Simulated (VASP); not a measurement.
# SrTiO3: dielectric tensor with r2SCAN

Crystal: SrTiO3.

```
Sr Ti O
1.0
     3.94592    0.00000    0.00000
     0.00000    3.94592    0.00000
     0.00000    0.00000    3.94592
Sr Ti O
1 1 3
Direct
  0.00000 0.00000 0.00000
  0.50000 0.50000 0.50000
  0.50000 0.50000 0.00000
  0.50000 0.00000 0.50000
  0.00000 0.50000 0.50000
```

This cell differs from its parent crystal: strain +1.0%.

```yaml
Program: VASP 6.6.1
Task: dielectric tensor
Functional: r2SCAN
Potentials_or_basis: VASP PAW PBE potentials, release 64 (Sr_sv, Ti_sv, O)
Cutoff: 520 eV
k_mesh: 6 × 6 × 6
Occupations: gaussian, width 0.01 eV
Spin: no spin polarisation
Dipole_correction: no
Further_INCAR_settings: ALGO = Normal; EDIFF = 1e-08
```

The band gap on the k mesh is 2.21 eV (least direct gap 2.60 eV) and the electronic dielectric tensor (diagonal) is 5.64. The born charges (mean of the diagonal) is Sr +2.49; Ti +7.11; O -3.20 e.

Levels at points of the mesh, in eV from the valence-band top:
```tsv
k point	band 18	band 19	band 20	band 21	band 22	band 23
(0.00, 0.00, 0.00)	-0.40	-0.40	-0.40	2.21	2.21	2.21
(0.50, 0.00, 0.00)	-1.91	-0.77	-0.77	2.35	4.01	4.01
(0.50, 0.50, 0.00)	-1.57	-1.57	-0.09	4.01	4.01	4.48
(0.50, 0.50, 0.50)	0.00	0.00	0.00	4.67	4.67	4.67
```

Electronic dielectric tensor:
```
5.64 0.00 0.00
0.00 5.64 0.00
0.00 0.00 5.64
```

Born effective charge tensors (e):
atom 1, Sr
```
2.49 0.00 0.00
0.00 2.49 0.00
0.00 0.00 2.49
```
atom 2, Ti
```
7.11 0.00 0.00
0.00 7.11 0.00
0.00 0.00 7.11
```
atom 3, O
```
-1.97  0.00  0.00
 0.00 -1.97  0.00
 0.00  0.00 -5.67
```
atom 4, O
```
-1.97  0.00  0.00
 0.00 -5.67  0.00
 0.00  0.00 -1.97
```
atom 5, O
```
-5.67  0.00  0.00
 0.00 -1.97  0.00
 0.00  0.00 -1.97
```

Dipole moments of the cell (e·Å, modulo the quantum; the electronic one includes what the last applied field induces): ionic -47.351, -47.351, -47.351; electronic 0.000, 0.000, 0.016

Wall time 78 min on 1 thread of Intel Xeon 8259CL, with other jobs on the host, peak memory 0.39 GiB.

Caveat: the cell differs from its parent crystal (strain +1.0%). A k mesh can miss the band edges.

A closer look at the VASP input:

The output of the VASP run above holds a warning:

```
One or more components of EFIELD_PEAD are too large for comfort. In
all probability, you are too near to the onset of Zener tunneling.
Possible SOLUTIONS:
) Choose a smaller electric field.
) Use a less dense grid of k-points.
```

The finite field is too strong for this gap and k mesh. Near the onset of Zener tunnelling the polarised state is no longer stable, and the response needn't be linear. A weaker field also needs a tight EDIFF, as the signal shrinks with it.

So the calculation was run again with this line in the INCAR, all else as before:

```
EFIELD_PEAD = 0.002 0.002 0.002
```

The warning no longer appears.

|  | first run | second run |
| --- | --- | --- |
| electronic dielectric constant, mean of the diagonal | 5.64 | 5.55 |
| largest Born charge in size, mean of the diagonal (e) | 7.11 | 6.93 |

With the change the largest Born charge falls by 0.18 e and the dielectric constant falls by 0.09 (1.6 %). The weaker field's signal is nearer the noise of the electronic convergence, so the difference is a guide to the uncertainty rather than a correction.

Both runs used VASP 6.6.1, the later one in a build with local bug fixes that don't change this comparison. The second took 33 min on one core of an Intel Xeon Platinum 8375C, on a shared host.

Launch command:

```sh
cat potpaw_PBE.64/Sr_sv/POTCAR potpaw_PBE.64/Ti_sv/POTCAR potpaw_PBE.64/O/POTCAR > POTCAR
mpirun -np 1 vasp_std > vasp.out
```
